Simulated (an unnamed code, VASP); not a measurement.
**Te2Pt in two plane-wave programs**

Wanted: the spread between two codes on one cell, functional and k mesh. The cell is taken from a series of runs on this material, whose earlier steps may have relaxed, scaled, displaced or heated it; both programs get it as it stands.

Method: plane waves, with VASP 6.6.1 beside it; PBE, in the unnamed code.

**1. Starting point**

The cell holds 3 atoms: 1 Pt and 2 Te. Cell: a = 4.060 Å, b = 3.943 Å, c = 31.000 Å, α = 90.0°, β = 90.0°, γ = 121.0°. Vacuum lies along c.

**2. The unnamed code: zone-centre phonons, PBE**

The unnamed code runs on its PAW soft_1 files.

Second derivatives magnify differences that forces hide, and they need a tight electronic threshold.

input.yaml reads:

```yaml
crystal:
  lattice:
    - [4.0597204667, 0.0, 0.0]
    - [-2.0298602334, 3.3805971697, 0.0]
    - [0.0, 0.0, 31.0]
  atoms:
    - { symbol: Pt, position: [0.3280357283, 0.6560714565, 0.3225806452] }
    - { symbol: Te, position: [0.6693154692, 0.3386309384, 0.3711096519] }
    - { symbol: Te, position: [0.6693154692, 0.3386309384, 0.2740516385] }
  periodic: [true, true, false]
kpoints:
  mp_grid: { grid: [12, 12, 1] }
hamiltonian:
  xc: pbe
  pseudopotentials: { kind: paw, paw: { folder: soft_1 } }
scf:
  occupations: { method: methfessel_paxton, width: 0.2 }
output:
  eigenvalues: true
phonons:
  method: dfpt
```

On the command line:

```console
> dft run input.yaml --threads 4 --pin off --max-ram 16384MiB --backend cpu --events-out ev --progress --plain --runs-dir out
```

Numbers of over 12 decimals in the logs are rounded to 6 here.

Log:

```text
Warning: crystal.symmetry: narrowed to the stabiliser of the run's FFT grids — unitary ops 4 → 2. A phonons.method: dfpt run fills in the rows of the dynamical matrix that it does not solve by its symmetry operations, which is exact only for operations that map its FFT grids onto themselves: filled in by any other, the frequencies could depend on the order in which like atoms are typed, or, by more than the grids' own error, on where the crystal sits among the grids' points. Excluded: 2 operations. The run can therefore solve more perturbations, solve them on more k-points, or both, and cost more. [rest of the remark cut]
Engine: dft, aarch64-unknown-linux-gnu
Pseudopotentials: kind: paw
Pseudopotential: Pt, paw, valence charge 18, recommended cutoff 420 eV (normal), soft_1/Pt.paw
Pseudopotential: Te, paw, valence charge 16, recommended cutoff 420 eV (normal), soft_1/Te.paw
Functional definition: PBE
  parameter kappa = 0.804
  parameter beta = 0.066725
  exchange = pbe_x(kappa = kappa, mu = beta*pi^2/3)
  correlation = pbe_c(beta = beta)
Crystal: 3 atoms, lattice volume = 425.453 Å³
Basis set: ecut = 420 eV, 8379 PW (Γ), exchange–correlation on 60×60×432 points (8 copies of the dense FFT grid, shifted against one another)
Bands: 30, of which v1, the nominal top of the filled ones, is band 25 counted from 1 (24 counted from 0)
Symmetry: 4 space group operations
k-points: 43 of 144 (irreducible under 2 space group operations, time reversal used)
Non-local potential: Pt, projectors of the file, l = 0: 3, l = 1: 2, l = 2: 2, l = 3: 1
Non-local potential: Te, projectors of the file, l = 0: 2, l = 1: 2, l = 2: 2, l = 3: 1
PAW form: soft (Blöchl's): semilocal exchange-correlation on the pseudo side does not see the compensation charge
PAW one-centre angular grid: Pt, 590 points (default); XC on 64 Gauss nodes
PAW one-centre angular grid: Te, 590 points (default); XC on 64 Gauss nodes
Initial density: superposition of atomic densities (neutral atoms: chi_scale 0, normalization atom)
Initial wavefunctions: pseudopotential atomic-orbital guess
Functional: x = pbe(κ = 0.804, μ = 0.219515), c = pbe(β = 0.066725)
iter 1 solved again at ethr=2.36e-3 eV; its pass at ethr=3.10e-3 eV (dr2=1.18e0 eV) is discarded
SCF iter   1: F=—  HF=-26485.265039 eV  |F-HF|=—  |Δ(HF+E_count)|=         —  Δρ=1.85e-2  dr2=1.20e0  ethr=2.36e-3  ⟨swp⟩=1.6  Hψ=10363  notcnv=0
preconditioner: auto → LDOS  [metal: Δε(μ)=0.011 eV  Ē_g=7.945 eV  σ=0.200 eV  W_gap=0.05  n_scr=56 (ndim 8)  ℏωp=8.4 eV  f_vac=0.768  D(μ)=2.43/eV (n_scr^D=10)  β→1.0]
SCF iter   2: F=—  HF=-26485.058458 eV  |F-HF|=—  |Δ(HF+E_count)|=   2.07e-1  S|Δr|=    0.00e0  Δρ=8.32e-3  dr2=2.65e-1  ethr=2.36e-3  ⟨swp⟩=3.5  Hψ=3238  notcnv=0
SCF iter   3: F=—  HF=-26484.986909 eV  |F-HF|=—  |Δ(HF+E_count)|=   7.15e-2  S|Δr|=    0.00e0  Δρ=1.76e-3  dr2=2.05e-2  ethr=5.29e-4  ⟨swp⟩=3.0  Hψ=3300  notcnv=0  defer=1
SCF iter   4: F=—  HF=-26484.981979 eV  |F-HF|=—  |Δ(HF+E_count)|=   4.93e-3  S|Δr|=    0.00e0  Δρ=4.65e-4  dr2=1.18e-3  ethr=4.09e-5  ⟨swp⟩=3.1  Hψ=2687  notcnv=0  defer=1
SCF iter   5: F=—  HF=-26484.981868 eV  |F-HF|=—  |Δ(HF+E_count)|=   1.11e-4  S|Δr|=    0.00e0  Δρ=1.24e-4  dr2=2.95e-4  ethr=2.36e-6  ⟨swp⟩=3.2  Hψ=2733  notcnv=0  defer=1
SCF iter   6: F=—  HF=-26484.981859 eV  |F-HF|=—  |Δ(HF+E_count)|=   8.99e-6  S|Δr|=    0.00e0  Δρ=4.99e-5  dr2=2.44e-5  ethr=5.91e-7  ⟨swp⟩=3.0  Hψ=2048  notcnv=0  defer=1
SCF iter   7: F=—  HF=-26484.981854 eV  |F-HF|=—  |Δ(HF+E_count)|=   4.52e-6  S|Δr|=    0.00e0  Δρ=1.07e-5  dr2=1.59e-6  ethr=4.88e-8  ⟨swp⟩=3.5  Hψ=2801  notcnv=0  defer=1
SCF iter   8: F=—  HF=-26484.981963 eV  |F-HF|=—  |Δ(HF+E_count)|=   1.09e-4  S|Δr|=    0.00e0  Δρ=2.97e-6  dr2=6.50e-8  ethr=3.17e-9  ⟨swp⟩=3.9  Hψ=2895  notcnv=0  defer=1
SCF iter   9: F=—  HF=-26484.981963 eV  |F-HF|=—  |Δ(HF+E_count)|=   3.59e-8  S|Δr|=    0.00e0  Δρ=1.13e-6  dr2=8.76e-9  ethr=1.30e-10  ⟨swp⟩=3.1  Hψ=2567  notcnv=0  defer=1
SCF iter  10: F=—  HF=-26484.981963 eV  |F-HF|=—  |Δ(HF+E_count)|=   3.15e-8  S|Δr|=    0.00e0  Δρ=3.57e-7  dr2=1.06e-9  ethr=1.75e-11  ⟨swp⟩=3.2  Hψ=2798  notcnv=0  defer=1
SCF iter  11: F=—  HF=-26484.981963 eV  |F-HF|=—  |Δ(HF+E_count)|=   7.44e-9  S|Δr|=    0.00e0  Δρ=1.47e-7  dr2=1.33e-10  ethr=2.11e-12  ⟨swp⟩=3.5  Hψ=2930  notcnv=0  defer=1
SCF iter  12: F=-26484.981963 eV  HF=-26484.981963 eV  |F-HF|=2.80e-10  |Δ(HF+E_count)|=   3.30e-9  S|Δr|=    0.00e0  Δρ=4.39e-8  dr2=8.89e-12  ethr=1.00e-12  ⟨swp⟩=14.6  Hψ=10939  notcnv=0
SCF 1 converged in 12 iterations: F = -26484.981963 eV  dr2 = 8.89e-12
  greatest PAW one-centre occupation: 1.000 electrons in one spin orbital (limit 2), on the Pt atom at site 0 (counted from 0), in its partial waves of l = 0
DFPT response loops at Γ: preconditioner auto → none (partly filled bands, converged f_vac=0.771); β = 0.50; Broyden in place of MSR1
SCF converged after 12 iterations
Stability not checked: this state was not tested for a lower state beside it, because cold or Methfessel-Paxton smearing, or corrected tetrahedra, fill the levels in a way that the test cannot read (fill_not_monotonic; see scf.lower_state_search)
Free energy (F): -26484.981963 eV
Harris-Foulkes:  -26484.981963 eV  (|F-HF|=2.80e-10)
Internal energy: -26484.974728 eV  (E = F + TS)
E sigma→0 (E₀):  -26484.980154 eV
Entropy (-TS):   -0.007235 eV (-2.412 meV/atom)
Fermi energy:    -3.968072 eV
Step filling:    the computed levels leave a gap of 0.0192 eV = 0.1 smearing widths at the electron count; against every level under it full and every level over it empty, smearing changes F+E_penalty+E_count by -2.136 meV and its σ→0 estimate by -0.327 meV
--- Per-component energies (eV) ---
  E_band       = -1581.745000
  E_kinetic    = 940.195418
  E_local      = -108379.451916  (includes V_loc(G=0)·N_el)
  E_nonlocal   = 333.761275
  E_hartree    = 53551.815423
  E_xc         = -476.290863
  E_vxc        = -473.763127  (∫ρ·V_xc dr)
  E_paw        = -18824.519317  (= ΣΔE_a)
  E_vpaw       = -1106.118708  (= ΣTr[D̂ρ^β])
  E_aug_tail   = 0.001278  (compensation charges beyond the density's cutoff)
  E_ewald      = 46369.513973
  E_smearing   = -0.007235  (= −TS)
  E_closure    = 0.000000  (closes the sum)
  Σ components = -26484.981963   (vs F -26484.981963, Δ=0.00e0)
--- Band table (eV; the first three rows and the last of 43) ---
  k-point 0: bands = [... 21 lower, -6.5837, -4.9836, -3.5166, -3.2699, -3.2425, -3.1921, -1.8794 (-1.8794°), -0.5377, ... 1 higher]
  k-point 1: bands = [... 21 lower, -6.6382, -4.9088, -3.7027, -3.6687, -3.5949, -3.2101, -1.4015 (-1.4015°), -0.4532, ... 1 higher]
  k-point 2: bands = [... 21 lower, -6.8072, -4.8952, -4.4067, -4.1629, -4.0549, -3.1287, -0.8494 (-0.8494°), -0.2390, ... 1 higher]
  k-point 42: bands = [... 21 lower, -7.4489, -6.8808, -6.4833, -5.3917, -3.8648, -2.7702, -0.7073, 0.7316, ... 1 higher]
  ° read free of the cell's end (the report's vacuum.weakly_bound_levels)
--- Phonons (Γ-DFPT): 9 representative perturbations + reference, on 43 of 144 k-points (Σ response iterations 45) ---
  ASR residual: 5.727e-5 → 0.000e0 eV/Å²; symmetrization residual: 5.432e-5 eV/Å²
  The last average, over the group as it would stand without the narrowing to the FFT grids, took up to 1.504e-5 eV/Å² of the zone centre's force constants
  ASR residual per site (eV/Å²): 5.73e-5 4.81e-5 4.51e-5
  Γ frequencies (cm⁻¹): 0.00 0.00 0.00 84.60 85.70 107.47 108.25 111.98 152.12
  non-analytic LO–TO correction: not included (Born effective charges unavailable; polar crystals: no LO–TO splitting at Γ)
```

Wall time 3.5 min (4 threads of Arm Neoverse V1, shared host); peak memory 2.1 GiB.

The column dr2 measures how far the density is from self-consistency, as an energy; F and HF (Harris–Foulkes) agree once it is small.

[end of part 1 of 2]

[Lines on the potential files, build, host, timing and source positions are cut from VASP's logs without a mark.]

[Logs are printed without paths, hosts, clocks, repeated set-up lines and the standing remarks that a program may print on its own settings, such as how far it seeks lower states.]

[Hosts, paths, dates, database ids (printed as entryN), source tags and the programs' standing remarks are cut or masked in the printed files.]

[VASP runs that did not converge can be left out without a line of their own.]
